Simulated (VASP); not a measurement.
A run of VASP 6.6.1 is set up as follows.

INCAR

```
SYSTEM = SbW2
  PREC = Accurate
  ENCUT = 600
  EDIFF = 1E-6
  ISMEAR = -1
  SIGMA = 0.05
  LREAL = .False.
  LASPH = .True.
  NELM = 100
  ALGO = Fast
  ISIF = 3
  LWAVE = .False.
  LCHARG = .False.
  GGA = RE
  IBRION = 2
  NSW = 60
  EDIFFG = -0.02
```

Contents of KPOINTS:

```
regular mesh
0
Gamma
  7 7 7
  0 0 0
```

The input POSCAR:

```
SbW2
1.0
    0.0000000000      3.1330100000      3.1330100000
    3.1330100000      0.0000000000      3.1330100000
    3.1330100000      3.1330100000      0.0000000000
Sb W
1 2
Direct
    0.5000000000      0.5000000000      0.5000000000
    0.2500000000      0.2500000000      0.2500000000
    0.7500000000      0.7500000000      0.7500000000
```

Potentials or basis: VASP PAW PBE potentials, release 64 (Sb, W_sv).

The run is started by

```console
$ cat potpaw_PBE.64/Sb/POTCAR potpaw_PBE.64/W_sv/POTCAR > POTCAR
$ mpirun -np 1 vasp_std > vasp.out
```

**Question.** Estimate the relaxed volume.

**Answer.** 20.74 Å³/atom.

**Question.** Predict the relaxed cell.

**Answer.** a = 4.448 Å, b = 4.448 Å, c = 4.448 Å, α = 60.00°, β = 60.00°, γ = 60.00°.

**Question.** Estimate the space group after relaxing (to 0.05 Å).

**Answer.** Fm-3m (No. 225).

Final structure:
```
Sb W
1.0
     0.00000    3.14524    3.14524
     3.14524    0.00000    3.14524
     3.14524    3.14524    0.00000
Sb W
1 2
Cartesian
  3.1452 3.1452 3.1452
  1.5726 1.5726 1.5726
  4.7179 4.7179 4.7179
```

Caveat: the bands computed are all filled at some k points, so no gap is given; the PAW data sets were made with another functional, which shifts forces and pressure a little. Spin-orbit coupling is left out, which matters for the levels of Sb, W.

The revPBE cell relaxation behind this (3 atoms in its input) took 43 s (wall time) on one MPI rank of Intel Xeon 6975P-C (Granite Rapids). The host was shared with other jobs, which can slow a run.

A second look at the settings:

The output of the VASP run above holds a warning:

```
Your highest band is occupied at some k-points! Unless you are
performing a calculation for an insulator or semiconductor, without
unoccupied bands, you have included TOO FEW BANDS!! Please increase
the parameter NBANDS in file INCAR to ensure that the highest band
is unoccupied at all k-points. It is always recommended to include
a few unoccupied bands to accelerate the convergence of
molecular-dynamics runs (even for insulators or semiconductors),
since the presence of unoccupied bands improves wavefunction
prediction and helps to suppress 'band-crossings'.
```

With 20 bands the highest one wasn't always empty. A run without an empty band can't tell whether further states should be occupied, and if they should, its results are off.

So the calculation was run again with this line in the INCAR, and nothing else changed:

```
NBANDS = 28
```

The warning no longer appears.

|  | first run | second run |
| --- | --- | --- |
| relaxed volume per atom (Å³) | 20.74 | 20.74 |
| relaxed length of the first cell vector (Å) | 4.448 | 4.448 |

Here the values hardly move, which could only be known by checking.

Both runs used VASP 6.6.1, the later one in a build with local bug fixes that don't change this comparison. The second took 66 s on one core of an Intel Xeon Platinum 8259CL, on a shared host.
